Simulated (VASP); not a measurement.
# Al5C (F-43m) in VASP: a series of runs, part 2 of 2

VASP 6.6.1. Earlier steps stand in the parts before.

## 4. Single point, PBE (species swapped into the HoCu5 type (F-43m, No. 216))

Input file INCAR:

```
SYSTEM = Al5C
PREC = Accurate ; ENCUT = 520
EDIFF = 1E-7 ; ISMEAR = 0
SIGMA = 0.1 ; LREAL = .False.
LASPH = .True. ; NELM = 100
ALGO = Normal ; ISIF = 2
LWAVE = .False. ; LCHARG = .True.
GGA = PE ; LELF = .True.
LVHAR = .True. ; NBANDS = 18
```

Input file KPOINTS:

```
regular mesh
0
Gamma
  4 4 4
  0 0 0
```

Input file POSCAR:

```
Al5C
1.0
    0.0000000000      3.6368341936      3.6368341936
    3.6368341936      0.0000000000      3.6368341936
    3.6368341936      3.6368341936      0.0000000000
Al C
5 1
Direct
    0.2500000000      0.2500000000      0.2500000000
    0.1261023605      0.6246325465      0.6246325465
    0.6246325465      0.6246325465      0.6246325465
    0.6246325465      0.1261023605      0.6246325465
    0.6246325465      0.6246325465      0.1261023605
    0.0000000000      0.0000000000      0.0000000000
```

Potentials or basis: VASP PAW PBE potentials, release 64 (Al, C).

On the command line:

```console
$ cat potpaw_PBE.64/Al/POTCAR potpaw_PBE.64/C/POTCAR > POTCAR
$ mpirun -np 1 vasp_std > vasp.out
```

OUTCAR:

```text
SYSTEM = Al5C
   PREC = Accurate
   ENCUT = 520
   EDIFF = 1E-7
   ISMEAR = 0
   LREAL = .False.
   LASPH = .True.
   NELM = 100
   ISIF = 2
   GGA = PE

 ion  position               nearest neighbor table
   1  0.250  0.250  0.250-   2 3.01   5 3.01   4 3.01   5 3.01   2 3.01   4 3.01   3 3.01   3 3.01
                             3 3.01   2 3.01   4 3.01   5 3.01
   2  0.126  0.625  0.625-   3 2.56   4 2.56   5 2.56   4 2.58   5 2.58   3 2.58   1 3.01   1 3.01
                             1 3.01
   3  0.625  0.625  0.625-   2 2.56   4 2.56   5 2.56   2 2.58   4 2.58   5 2.58   1 3.01   1 3.01
                             1 3.01
   4  0.625  0.126  0.625-   2 2.56   3 2.56   5 2.56   2 2.58   5 2.58   3 2.58   1 3.01   1 3.01
                             1 3.01
   5  0.625  0.625  0.126-   2 2.56   3 2.56   4 2.56   4 2.58   2 2.58   3 2.58   1 3.01   1 3.01
                             1 3.01
   6  0.000  0.000  0.000-

  LATTYP: Found a face centered cubic cell.
 ALAT       =     7.2736683872

  Lattice vectors:

 A1 = (   0.0000000000,   3.6368341936,   3.6368341936)
 A2 = (   3.6368341936,   0.0000000000,   3.6368341936)
 A3 = (   3.6368341936,   3.6368341936,   0.0000000000)

Analysis of symmetry for initial positions (statically):
=====================================================================
 Subroutine PRICEL returns:
 Original cell was already a primitive cell.

 Routine SETGRP: Setting up the symmetry group for a
 face centered cubic supercell.

 Subroutine GETGRP returns: Found 24 space group operations
 (whereof 24 operations were pure point group operations)
 out of a pool of 48 trial point group operations.

The static configuration has the point symmetry T_d .

Analysis of symmetry for dynamics (positions and initial velocities):
=====================================================================
 Subroutine PRICEL returns:
 Original cell was already a primitive cell.

 Routine SETGRP: Setting up the symmetry group for a
 face centered cubic supercell.

 Subroutine GETGRP returns: Found 24 space group operations
 (whereof 24 operations were pure point group operations)
 out of a pool of 48 trial point group operations.

The dynamic configuration has the point symmetry T_d .

 Subroutine INISYM returns: Found 24 space group operations
 (whereof 24 operations are pure point group operations),
 and found     1 'primitive' translations

----------------------------------------------------------------------------------------

                                     Primitive cell

  volume of cell :      96.2056

  direct lattice vectors                    reciprocal lattice vectors
     0.000000000  3.636834194  3.636834194    -0.137482209  0.137482209  0.137482209
     3.636834194  0.000000000  3.636834194     0.137482209 -0.137482209  0.137482209
     3.636834194  3.636834194  0.000000000     0.137482209  0.137482209 -0.137482209

  length of vectors
     5.143260241  5.143260241  5.143260241     0.238126172  0.238126172  0.238126172

  position of ions in fractional coordinates (direct lattice)
[... 41 lines left out ...]

 Following reciprocal coordinates:
            Coordinates               Weight
  0.000000  0.000000  0.000000      1.000000
  0.250000  0.000000  0.000000      8.000000
  0.500000  0.000000  0.000000      4.000000
  0.250000  0.250000  0.000000      6.000000
  0.500000  0.250000  0.000000     24.000000
 -0.250000  0.250000  0.000000     12.000000
  0.500000  0.500000  0.000000      3.000000
 -0.250000  0.500000  0.250000      6.000000
   k-points           NKPTS =      8   k-points in BZ     NKDIM =      8   number of bands    NBANDS=     18
   number of dos      NEDOS =    301   number of ions     NIONS =      6
   total plane-waves  NPLWV =  64000
   dimension x,y,z NGX =    40 NGY =   40 NGZ =   40
   dimension x,y,z NGXF=    80 NGYF=   80 NGZF=   80
   ions per type =               5   1
   NGX,Y,Z   is equivalent  to a cutoff of  12.93, 12.93, 12.93 a.u.
   NGXF,Y,Z  is equivalent  to a cutoff of  25.86, 25.86, 25.86 a.u.
 SYSTEM =  Al5C
   PREC   = accura    normal or accurate (medium, high low for compatibility)
   ISTART =      0    job   : 0-new  1-cont  2-samecut
   ICHARG =      2    charge: 1-file 2-atom 10-const
   ISPIN  =      1    spin polarized calculation?
   LNONCOLLINEAR =      F non collinear calculations
   LSORBIT =      F    spin-orbit coupling
   LASPH  =      T    aspherical Exc in radial PAW
   ENCUT  =  520.0 eV  38.22 Ry    6.18 a.u.   9.56  9.56  9.56*2*pi/ulx,y,z
   NELM   =    100;   NELMIN=  2; NELMDL= -5     # of ELM steps
   EDIFF  = 0.1E-06   stopping-criterion for ELM
   LREAL  =      F    real-space projection
   EDIFFG = 0.1E-05   stopping-criterion for IOM
   NSW    =      0    number of steps for IOM
   IBRION =     -1    ionic relax: 0-MD 1-quasi-New 2-CG
   NFREE  =      0    steps in history (QN), initial steepest desc. (CG)
   ISIF   =      2    stress and relaxation
   ISYM   =      2    0-nonsym 1-usesym 2-fastsym
   POTIM  = 0.5000    time-step for ionic-motion
   TEBEG  =    0.0;   TEEND  =   0.0 temperature during run
   PSTRESS=    0.0 pullay stress
   NELECT =      19.0000    total number of electrons
   NUPDOWN=      -1.0000    fix difference up-down
   EMIN   =  10.00;   EMAX   =-10.00  energy-range for DOS
   EFERMI =   0.00;   METHOD = LEGACY
   ISMEAR =     0;   SIGMA  =   0.10  broadening in eV -4-tet -1-fermi 0-gaus
   EFERMI_NEDOS =   21; number of points for ismear=-14 and -15
   IALGO  =     38    algorithm
   IMIX   =      4    mixing-type and parameters
     AMIX     =   0.40;   BMIX     =  1.00
     AMIX_MAG =   1.60;   BMIX_MAG =  1.00
  volume/ion in A,a.u.               =      16.03       108.20
  Fermi-wavevector in a.u.,A,eV,Ry     =   0.953365  1.801599 12.366401  0.908905
  Thomas-Fermi vector in A             =   2.082013
   LORBIT       =      0    0 simple, 1 ext, 2 COOP (PROOUT), +10 PAW based schemes
   GGA     = PE    functional components
   LHFCALC =     F    Hartree Fock is set to
   AEXX    =    0.0000 exact exchange contribution
   IVDW    =     0    specifies the selected vdW correction
   LEPSILON=     F    determine dielectric tensor
   LRPA    =     F    only Hartree local field effects (RPA)
 non-spin polarized calculation
 Gauss-broadening in eV      SIGMA  =   0.10
  energy-cutoff  :      520.00
  volume of cell :       96.21
 maximum number of plane-waves:      2637
 NGX is ok and might be reduce to    40
   NGX = 19   NGY = 19   NGZ = 19

 number of electron      19.0000000 magnetization

 Free energy of the ion-electron system (eV)
  ---------------------------------------------------
  entropy T*S    EENTRO =        -0.01541122
  ext. energy  EPLUGINS =         0.00000000
  ---------------------------------------------------
  free energy    TOTEN  =       -21.62210072 eV

  energy without entropy =      -21.60668951  energy(sigma->0) =      -21.61439511

 E-fermi :   7.1701     XC(G=0): -10.0999

 val. band max:        6.7755903091   @ k =  -0.2500   0.2500   0.0000
 cond. band min:       7.1830649432   @ k =   0.0000   0.0000   0.0000
 fundamental gap:      0.4074746341
 Fermi energy:         7.1701066915

 k-point     1 :       0.0000    0.0000    0.0000
  band No.  band energies     occupation
      1      -4.5606      2.00000
      2      -0.3813      2.00000
      3       2.4508      2.00000
      4       3.8233      2.00000
      5       3.8233      2.00000
      6       3.8233      2.00000
[... 145 lines left out ...]
      5       3.1968      2.00000
      6       4.0588      2.00000
[... 10 lines left out ...]
     17      11.2572      0.00000
     18      13.0711      0.00000

------------------------ aborting loop because EDIFF is reached ----------------------------------------

  FORCE on cell =-STRESS in cart. coord.  units (eV):
  Direction    XX          YY          ZZ          XY          YZ          ZX
  --------------------------------------------------------------------------------------
  -------------------------------------------------------------------------------------
  Total        0.1731729      0.1731729      0.1731729      0.0000000     -0.0000000      0.0000000
  in kB        2.8839652      2.8839652      2.8839652      0.0000000     -0.0000000      0.0000000
  external PRESSURE =       2.8839652 kB  Pullay stress =       0.0000000 kB

 VOLUME and BASIS-vectors are now :
 -----------------------------------------------------------------------------
  energy-cutoff  :      520.00
  volume of cell :       96.21
      direct lattice vectors                 reciprocal lattice vectors
     0.000000000  3.636834194  3.636834194    -0.137482209  0.137482209  0.137482209
     3.636834194  0.000000000  3.636834194     0.137482209 -0.137482209  0.137482209
     3.636834194  3.636834194  0.000000000     0.137482209  0.137482209 -0.137482209

 POSITION                                       TOTAL-FORCE (eV/Angst)
 -----------------------------------------------------------------------------------
      1.81842      1.81842      1.81842        -0.000000     -0.000000     -0.000000
      4.54337      2.73030      2.73030        -0.001682      0.001682      0.001682
      4.54337      4.54337      4.54337        -0.001682     -0.001682     -0.001682
      2.73030      4.54337      2.73030         0.001682     -0.001682      0.001682
      2.73030      2.73030      4.54337         0.001682      0.001682     -0.001682
      0.00000      0.00000      0.00000        -0.000000     -0.000000     -0.000000
 -----------------------------------------------------------------------------------
    total drift:                               -0.000000     -0.000000     -0.000000

  FREE ENERGIE OF THE ION-ELECTRON SYSTEM (eV)
  ---------------------------------------------------
  free  energy   TOTEN  =       -21.6221007216 eV

  energy  without entropy=      -21.6066895059  energy(sigma->0) =      -21.61439511
```

Run time: 45 s. Hardware: 1 thread of AMD EPYC, shared host; peak memory 0.19 GiB.

What came out:

```yaml
Free_energy: -21.6221 eV
Pressure: 0.3 GPa
Band_gap_on_the_k_mesh: none (metal or under the smearing width)
```

Forces on the atoms (eV/Å):
```
Al   0.000  0.000  0.000
Al  -0.002  0.002  0.002
Al  -0.002 -0.002 -0.002
Al   0.002 -0.002  0.002
Al   0.002  0.002 -0.002
C    0.000  0.000  0.000
```

Caveat: the k mesh is coarse (spacing up to 0.37 Å⁻¹), so the values aren't converged.

## 5. Relaxation of cell and atoms, PBE (species swapped into the HoCu5 type (F-43m, No. 216))

Input file INCAR:

```
SYSTEM = Al5C
  PREC = Accurate
  ENCUT = 600
  EDIFF = 1E-6
  ISMEAR = 0
  SIGMA = 0.1
  LREAL = .False.
  LASPH = .True.
  NELM = 60
  ALGO = Normal
  ISIF = 3
  LWAVE = .False.
  LCHARG = .False.
  GGA = PE
  IBRION = 2
  NSW = 90
  EDIFFG = -0.04
```

KPOINTS is that of step 4.

Input file POSCAR:

```
Al5C
1.0
    0.0000000000      3.5383577900      3.5383577900
    3.5383577900      0.0000000000      3.5383577900
    3.5383577900      3.5383577900      0.0000000000
Al C
5 1
Direct
    0.2500000000      0.2500000000      0.2500000000
    0.1250000000      0.6250000000      0.6250000000
    0.6250000000      0.6250000000      0.6250000000
    0.6250000000      0.1250000000      0.6250000000
    0.6250000000      0.6250000000      0.1250000000
    0.0000000000      0.0000000000      0.0000000000
```

On the command line:

```console
$ cat potpaw_PBE.64/Al/POTCAR potpaw_PBE.64/C/POTCAR > POTCAR
$ mpirun -np 1 vasp_std > vasp.out
```

It took 1.8 min on 1 thread of AMD EPYC, shared host; peak memory 0.19 GiB.

It converged, with:

- Free energy: -21.6203 eV
- Relaxed volume: 16.13 Å³/atom
- Relaxed cell: a = 5.154 Å, b = 5.154 Å, c = 5.154 Å, α = 60.00°, β = 60.00°, γ = 60.00°
- Space group after relaxing (to 0.05 Å): F-43m (No. 216)
- Energy gained by relaxing: 30.0 meV/atom
- Ionic steps: 5
- Pressure after relaxing: -0.1 GPa

Step by step:
| step | energy change (eV) | largest force (eV/Å) | pressure (GPa) | volume (Å³) |
| --- | --- | --- | --- | --- |
| 1 | 0.0000 | 0.1655 | 7.75 | 88.60 |
| 2 | -0.1750 | 0.0968 | -1.02 | 98.08 |
| 3 | -0.1800 | 0.0646 | 0.06 | 96.57 |
| 4 | -0.1800 | 0.0682 | -0.07 | 96.73 |
| 5 | -0.1802 | 0.0235 | -0.11 | 96.80 |

Final structure:
```
Al C
1.0
     0.00000    3.64432    3.64432
     3.64432    0.00000    3.64432
     3.64432    3.64432    0.00000
Al C
5 1
Direct
  0.25000 0.25000 0.25000
  0.12596 0.62468 0.62468
  0.62468 0.62468 0.62468
  0.62468 0.12596 0.62468
  0.62468 0.62468 0.12596
  0.00000 0.00000 0.00000
```

Levels at points of the mesh, in eV from the Fermi level:
| k point | band 6 | band 7 | band 8 | band 9 | band 10 | band 11 | band 12 | band 13 |
| --- | --- | --- | --- | --- | --- | --- | --- | --- |
| (0.00, 0.00, 0.00) | -3.33 | -2.48 | -2.48 | -2.48 | -2.03 | -0.85 | -0.85 | -0.85 |
| (0.50, 0.00, 0.00) | -3.65 | -3.52 | -3.52 | -0.65 | 0.37 | 0.73 | 0.73 | 1.92 |
| (0.50, 0.50, 0.00) | -5.50 | -1.10 | 0.16 | 0.28 | 0.28 | 2.11 | 2.21 | 2.32 |

Caveat: the k mesh is coarse (spacing up to 0.38 Å⁻¹), so the values aren't converged; the bands computed are all filled at some k points, so no gap is given.

## 6. The runs side by side

```csv
task,cell,k mesh,cutoff (eV),mesh quality,gap on the mesh (eV),pressure (GPa),relaxed volume (Å³/atom)
single point,"species swapped into the HoCu5 type (F-43m, No. 216)",10 × 10 × 10,520,not flagged,none,0.0,-
relaxation of cell and atoms,"relaxed from: species swapped into the HoCu5 type (F-43m, No. 216)",10 × 10 × 10,600,not flagged,-,0.0,16.33
single point,"species swapped into the HoCu5 type (F-43m, No. 216)",4 × 4 × 4,520,coarse,none,0.3,-
relaxation of cell and atoms,"relaxed from: species swapped into the HoCu5 type (F-43m, No. 216)",4 × 4 × 4,600,coarse,-,-0.1,16.13
```

Alike in all rows: level PBE; potentials or basis VASP PAW PBE potentials, release 64 (Al, C); no spin polarisation; smearing gaussian 0.1 eV.

Caveats: some runs use coarse meshes; the bands computed are all filled at some k points, so no gap is given (some runs).

Total energies depend on the potentials used, so only differences within one code and one set of settings carry meaning.

The «fundamental gap» in VASP's log is the distance between the sampled levels on either side of the Fermi energy, which even a metal has on a finite mesh.

Checking the settings:

The output of one of the VASP runs behind these results (Al5C, PBE, 4×4×4 mesh) holds a warning:

```
Your highest band is occupied at some k-points! Unless you are
performing a calculation for an insulator or semiconductor, without
unoccupied bands, you have included TOO FEW BANDS!! Please increase
the parameter NBANDS in file INCAR to ensure that the highest band
is unoccupied at all k-points. It is always recommended to include
a few unoccupied bands to accelerate the convergence of
molecular-dynamics runs (even for insulators or semiconductors),
since the presence of unoccupied bands improves wavefunction
prediction and helps to suppress 'band-crossings'.
```

With 13 bands the highest one wasn't always empty. A run without an empty band can't tell whether further states should be occupied, and if they should, its results are off.

The run was repeated with this line in the INCAR, and nothing else changed:

```
NBANDS = 19
```

The warning no longer appears.

|  | first run | second run |
| --- | --- | --- |
| energy per atom, σ → 0 (eV) | -3.6021 | -3.6023 |
| relaxed volume per atom (Å³) | 16.13 | 16.12 |
| relaxed length of the first cell vector (Å) | 5.154 | 5.153 |

Here the values hardly move, which could only be known by checking.

Both runs used VASP 6.6.1, the later one in a build with local bug fixes. The second took 54 s on one core of an Intel Xeon Platinum 8259CL, on a shared host.
